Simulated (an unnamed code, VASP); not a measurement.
# Cross-check of TiO2 between VASP and the unnamed code

Wanted: the spread between two codes on one cell, functional and k mesh. Of the first pair: The structure shown is the start of the unnamed-code relaxation below; VASP solves that cell, so the two are compared at the walk's first step.

Calculated with the unnamed code; plane waves, with VASP 6.6.1 beside it; PBE.

### 1. Set-up

The cell holds 3 atoms: 1 Ti and 2 O. Its edges and angles: a = 3.460 Å, b = 3.460 Å, c = 28.145 Å, α = 90.0°, β = 90.0°, γ = 60.0°. Vacuum lies along c. The height across the vacuum is the one that the program set for its solve, not the one typed.

### 2. The unnamed code: relaxation, PBE

The unnamed code runs on its default PAW (the set named soft_2) files.

The two programs are compared at the cell with which this relaxation starts, whose forces are those of its first step.

The input, input.yaml:

```yaml
crystal:
  lattice:
    - [3.45974378, 0.0, 0.0]
    - [1.7298719, 2.99622601, 0.0]
    - [0.0, 0.0, 18.03074667]
  atoms:
    - { symbol: Ti, position: [0.33333333, 0.33333333, 0.5] }
    - { symbol: O, position: [0.0, 0.0, 0.43975917] }
    - { symbol: O, position: [0.66666667, 0.66666667, 0.56024083] }
  periodic: [true, true, false]
kpoints:
  mp_grid: { grid: [9, 9, 1] }
scf:
  occupations: { method: fermi_dirac, width: 0.05 }
hamiltonian:
  xc: pbe
  pseudopotentials: { kind: paw }
output:
  forces: true
  stress: true
relax:
  f_tol: 0.02
  max_steps: 50
  cell: {}
```

Started as:

```sh
$ dft run input.yaml --threads 4 --pin off --max-ram 8192MiB --backend cpu --events-out ev --progress --plain --runs-dir out
```

Some long numbers in the logs are rounded to 6 decimals here.

The program printed:

```text
Warning: crystal.periodic: the lattice vector that does not repeat stood 0.000° off the slab's normal, 18.031 Å along it as the deck builds it. The run solves the slab on a vector along the normal, 28.145 Å long, with every atom where it was (on the deck's vector they left 15.86 Å outside them, and the widest stretch free of ions among them is 1.09 Å). A fractional position that the run reports is one of the run's ce [...]
crystal.periodic: the lattice vector that does not repeat stood 0.000° off the slab's normal, 18.031 Å along it as the deck builds it. The run solves the slab on a vector along the normal, 28.145 Å long, with every atom where it was (on the deck's vector they left 15.86 Å outside them, and the widest stretch free of ions among them is 1.09 Å). A fractional position that the run reports is one of the run's cell, which [...]
Engine: dft, x86_64-unknown-linux-gnu
Pseudopotentials: kind: paw
Pseudopotential: Ti, paw, valence charge 12, recommended cutoff 420 eV (normal), Ti.paw
Pseudopotential: O, paw, valence charge 6, recommended cutoff 420 eV (normal), O.paw
Functional definition: PBE
  parameter kappa = 0.804
  parameter beta = 0.066725
  exchange = pbe_x(kappa = kappa, mu = beta*pi^2/3)
  correlation = pbe_c(beta = beta)
Crystal: 3 atoms, lattice volume = 291.753 Å³
Basis set: ecut = 420 eV, 5669 PW (Γ), exchange–correlation on 48×48×384 points (8 copies of the dense FFT grid, shifted against one another)
Bands: 16, of which v1, the nominal top of the filled ones, is band 12 counted from 1 (11 counted from 0)
Symmetry: 12 space group operations
Space group: P-3m1 (ITA 164), of the structure as read, at distance tolerance 6.6e-5 Å
k-points: 12 of 81
Non-local potential: Ti, projectors of the file, l = 0: 3, l = 1: 2, l = 2: 3, l = 3: 1
Non-local potential: O, projectors of the file, l = 0: 2, l = 1: 2, l = 2: 1
PAW form: soft (Blöchl's): semilocal exchange-correlation on the pseudo side does not see the compensation charge
PAW one-centre angular grid: Ti, 590 points (default); XC on 64 Gauss nodes
PAW one-centre angular grid: O, 110 points (default); XC on 64 Gauss nodes
Initial density: superposition of atomic densities (neutral atoms: chi_scale 0, normalization atom), corrected by the library's trained network
Initial wavefunctions: pseudopotential atomic-orbital guess
Functional: x = pbe(κ = 0.804, μ = 0.219515), c = pbe(β = 0.066725)
SCF iter   1: F=—  HF=-3635.569924 eV  |F-HF|=—  |Δ(HF+E_count)|=         —  Δρ=1.66e-3  dr2=4.59e-3  ethr=1.77e-3  ⟨swp⟩=9.6  Hψ=1334  notcnv=0
preconditioner: auto → none  [insulator: Δε(μ)=1.477 eV  Ē_g=7.277 eV  σ=0.050 eV  W_gap=1.00  n_scr=16 (ndim 8)  ℏωp=8.7 eV  f_vac=0.814  D(μ)=0.00/eV (n_scr^D=0)  ε∞_Penn≈2.4]
SCF iter   2: F=—  HF=-3635.573244 eV  |F-HF|=—  |Δ(HF+E_count)|=   3.32e-3  Δρ=2.39e-3  dr2=2.15e-2  ethr=1.91e-5  ⟨swp⟩=3.3  Hψ=560  notcnv=0
[...]
SCF iter   5: F=—  HF=-3638.329326 eV  |F-HF|=—  |Δ(HF+E_count)|=   4.45e-7  Δρ=2.73e-5  dr2=6.81e-7  ethr=5.24e-8  ⟨swp⟩=2.8  Hψ=342  notcnv=0
SCF iter   6: F=-3638.329326 eV  HF=-3638.329326 eV  |F-HF|=1.34e-8  |Δ(HF+E_count)|=   3.07e-7  Δρ=5.98e-6  dr2=3.81e-8  ethr=1.25e-9  ⟨swp⟩=7.2  Hψ=922  notcnv=0
SCF 6 converged in 6 iterations: F = -3638.329326 eV  dr2 = 3.81e-8
relax step   6: F+E_penalty+E_count = -3638.32932599 eV  Δ(F+E_penalty+E_count) = -2.363e-3 eV  max|allowed force component| = 1.604e-2 eV/Å  Δτ_max = 0.0159 Å  P = +0.008 N/m  Ω = 218.528 Å³  energy of the carried Pulay correction = +4.334e-2 eV  fix = [c, alpha, beta]  reactions: c +0.000 N/m  (6 SCF iters, dr2 threshold 3.00e-7 eV, accepted)
[...]
relax step   7: F+E_penalty+E_count = -3638.31794324 eV  Δ(F+E_penalty+E_count) = +1.138e-2 eV  max|allowed force component| = 1.617e-2 eV/Å  Δτ_max = 0.0000 Å  P = -0.284 N/m  Ω = 218.528 Å³  fix = [c, alpha, beta]  reactions: c -0.000 N/m  stress off target by 2.84e-1 N/m on what of the cell is left free  SCF on the basis re-selected at this cell (its energy is not comparable with the rows above)  (9 SCF iters)
[...]
relax step   8: F+E_penalty+E_count = -3638.31866764 eV  Δ(F+E_penalty+E_count) = -7.244e-4 eV  max|allowed force component| = 3.720e-4 eV/Å  Δτ_max = 0.0028 Å  P = -0.007 N/m  Ω = 217.855 Å³  energy of the carried Pulay correction = +4.634e-4 eV  fix = [c, alpha, beta]  reactions: c -0.000 N/m  (5 SCF iters, dr2 threshold 1.36e-7 eV, accepted)
[...]
relax step   9: F+E_penalty+E_count = -3638.31835530 eV  Δ(F+E_penalty+E_count) = +3.123e-4 eV  max|allowed force component| = 2.912e-4 eV/Å  Δτ_max = 0.0000 Å  P = -0.016 N/m  Ω = 217.855 Å³  fix = [c, alpha, beta]  reactions: c -0.000 N/m  stress off target by 1.64e-2 N/m on what of the cell is left free  SCF on the basis re-selected at this cell (its energy is not comparable with the rows above)  (5 SCF iters)
basis re-selected at this cell: Δ(F+E_penalty+E_count) = +3.123e-4 eV, ΔP = -0.010 N/m vs the last step (what re-selecting the basis moved, of the pressure what is left beyond the Pulay correction that the steps carried, after the strain that the cell walked since its last selection, with what the two solves' SCF thresholds leave and, on support functions, any second-order correction that the steps lacked; it is no measure of the basis error at this ecutwfc). The dense FFT grid was sized anew with the basis: this SCF ran on 20×20×192 points, the steps before it on 24×24×192, so part of this shift can come from that change (see relax.cell in the input reference). [rest of the remark cut]
SCF converged after 5 iterations
Free energy (F): -3638.318355 eV
Harris-Foulkes:  -3638.318355 eV  (|F-HF|=2.09e-11)
Internal energy: -3638.318355 eV  (E = F + TS)
E sigma→0 (E₀):  -3638.318355 eV
Fermi energy:    -6.903667 eV
--- Per-component energies (eV) ---
  E_band       = -597.975210
  E_kinetic    = 622.106373
  E_local      = -42502.338500  (includes V_loc(G=0)·N_el)
  E_nonlocal   = 98.327696
  E_hartree    = 20866.559851
  E_xc         = -246.081126
  E_vxc        = -311.589182  (∫ρ·V_xc dr)
  E_paw        = -1360.702163  (= ΣΔE_a)
  E_vpaw       = -237.606700  (= ΣTr[D̂ρ^β])
  E_aug_tail   = 0.005136  (compensation charges beyond the density's cutoff)
  E_ewald      = 18883.804378
  E_smearing   = -0.000000  (= −TS)
  E_closure    = -0.000000  (closes the sum)
  Σ components = -3638.318355   (vs F -3638.318355, Δ=0.00e0)
--- Forces (eV/Å), atoms counted from 1 ---
  atom   1  Ti    -0.00000000     0.00000000     0.00000000
  atom   2  O     -0.00000000     0.00000000     0.00029117
  atom   3  O      0.00000000    -0.00000000    -0.00029117
  max |Σ_I F_I| component: 1.39e-17 eV/Å
--- 2D stress c σ (N/m, compression-positive) ---
       -0.016435       0.000000       0.000000
        0.000000      -0.016435       0.000000
        0.000000       0.000000      -0.000000
  P = ½ c Tr σ = -0.0164 N/m
--- Relaxed structure (7 steps of the walk, 7 accepted, 2 SCFs on fresh bases) ---
  F+E_penalty+E_count = -3638.31835530 eV   max|allowed force component| = 2.912e-4 eV/Å   (the final SCF, on the basis selected at the relaxed cell)
  cell:  # Å, volume = 217.8545 Å³
    - [2.989643, -4.9890142491771774e-9, 0]
    - [1.494821, 2.589107, 0]
    - [0, 0, 28.144749]
  atoms:
    - { symbol: Ti, position: [0.333333, 0.333333, 0.320322] }
    - { symbol: O, position: [0, -2.2498662457974307e-18, 0.286044] }
    - { symbol: O, position: [0.666667, 0.666667, 0.354600] }
```

Wall time 4.2 s (4 threads of AMD EPYC 9R45 (Zen 5), shared host); peak memory 0.61 GiB.

### 3. VASP: single point, PBE, start cell, pair 1

The same cell, functional, mesh and smearing now go to VASP, with its own data sets.

Lines of VASP's logs that name or quote its potential files are left out.

The input, INCAR:

```
SYSTEM = TiO2
PREC = Accurate
ENCUT = 520
EDIFF = 1E-06
NELM = 120
ISMEAR = -1
SIGMA = 0.05
LREAL = .FALSE.
ALGO = Normal
GGA = PE
NBANDS = 18
LASPH = .TRUE.
LORBIT = 11
LWAVE = .FALSE.
LCHARG = .FALSE.
ISIF = 2
LDIPOL = .TRUE.
IDIPOL = 3
DIPOL = 0.5 0.5 0.32
LVHAR = .TRUE.
GGA_COMPAT = .FALSE.
EFERMI = MIDGAP
NELMDL = -8
KPAR = 2
```

The input, POSCAR:

```
TiO2
1.0
    3.4597440000      0.0000000000      0.0000000000
    1.7298720000      2.9962260000      0.0000000000
    0.0000000000      0.0000000000     28.1447490000
Ti O
1 2
Direct
    0.3333333333      0.3333333333      0.3203216699
    0.0000000000      0.0000000000      0.2817287871
    0.6666666667      0.6666666667      0.3589145528
```

The input, KPOINTS:

```
Automatic mesh
0
Gamma
9 9 1
0 0 0
```

PAW data sets: Ti_sv and O (PBE family, release 64).

Started as:

```sh
$ mpirun -np 2 vasp_std
```

The program printed:

```text
[banner, memory and clock lines left out]
running    2 mpi-ranks, on    1 nodes
 distrk:  each k-point on    1 cores,    2 groups
 distr:  one band on    1 cores,    1 groups

 POSCAR found type information on POSCAR TiO
 POSCAR found :  2 types and       3 ions
 LDA part: xc-table for (Slater+PW92), standard interpolation
 POSCAR, INCAR and KPOINTS ok, starting setup
 FFT: planning ... GRIDC
 FFT: planning ... GRID_SOFT
 FFT: planning ... GRID
 WAVECAR not read
 entering main loop
       N       E                     dE             d eps       ncg     rms          rms(c)
DAV:   1     0.202478640825E+03    0.20248E+03   -0.10975E+04   528   0.101E+03
DAV:   2     0.685828011570E+01   -0.19562E+03   -0.18906E+03   608   0.264E+02
DAV:   3    -0.329709130002E+02   -0.39829E+02   -0.39703E+02   682   0.118E+02
DAV:   4    -0.344486450281E+02   -0.14777E+01   -0.14743E+01   638   0.237E+01
DAV:   5    -0.345496324135E+02   -0.10099E+00   -0.10097E+00   700   0.393E+00
DAV:   6    -0.345504288927E+02   -0.79648E-03   -0.79642E-03   606   0.469E-01
DAV:   7    -0.345504513737E+02   -0.22481E-04   -0.22481E-04   728   0.718E-02
DAV:   8    -0.345504515514E+02   -0.17765E-06   -0.17754E-06   566   0.715E-03    0.183E+01
DAV:   9    -0.285818628629E+02    0.59686E+01   -0.96028E+01   568   0.669E+01    0.313E+01
DAV:  10    -0.268425737921E+02    0.17393E+01   -0.14588E+02   590   0.682E+01    0.979E+00
DAV:  11    -0.260718051456E+02    0.77077E+00   -0.22652E+00   488   0.111E+01    0.882E+00
DAV:  12    -0.239635685628E+02    0.21082E+01   -0.49064E+00   600   0.184E+01    0.268E+00
DAV:  13    -0.239940253790E+02   -0.30457E-01   -0.34578E-01   508   0.429E+00    0.277E+00
DAV:  14    -0.244197708284E+02   -0.42575E+00   -0.56602E+00   450   0.171E+01    0.800E+00
[...]
DAV:  20    -0.238126769410E+02   -0.60427E-04   -0.11244E-04   528   0.866E-02    0.190E-02
DAV:  21    -0.238127165564E+02   -0.39615E-04   -0.85846E-06   526   0.205E-02    0.112E-02
DAV:  22    -0.238127399690E+02   -0.23413E-04   -0.13568E-05   488   0.292E-02    0.243E-02
DAV:  23    -0.238127727888E+02   -0.32820E-04   -0.88828E-06   520   0.243E-02    0.214E-02
DAV:  24    -0.238127760263E+02   -0.32375E-05   -0.41310E-05   566   0.447E-02    0.470E-03
DAV:  25    -0.238127946633E+02   -0.18637E-04   -0.66621E-06   440   0.160E-02    0.126E-02
DAV:  26    -0.238127960137E+02   -0.13504E-05   -0.10409E-06   286   0.878E-03    0.964E-03
DAV:  27    -0.238127967741E+02   -0.76036E-06   -0.13763E-06   286   0.782E-03
   1 F= -.23812797E+02 E0= -.23812797E+02  d E =-.170679E-06
```

(Part 1 of 2 ends here.)

[Lines on the potential files, build, host, timing and source positions are cut from VASP's logs without a mark.]

[Logs are printed without paths, hosts, clocks, repeated set-up lines and the standing remarks that a program may print on its own settings, such as how far it seeks lower states.]

[Hosts, paths, dates, database ids (printed as entryN), source tags and the programs' standing remarks are cut or masked in the printed files.]
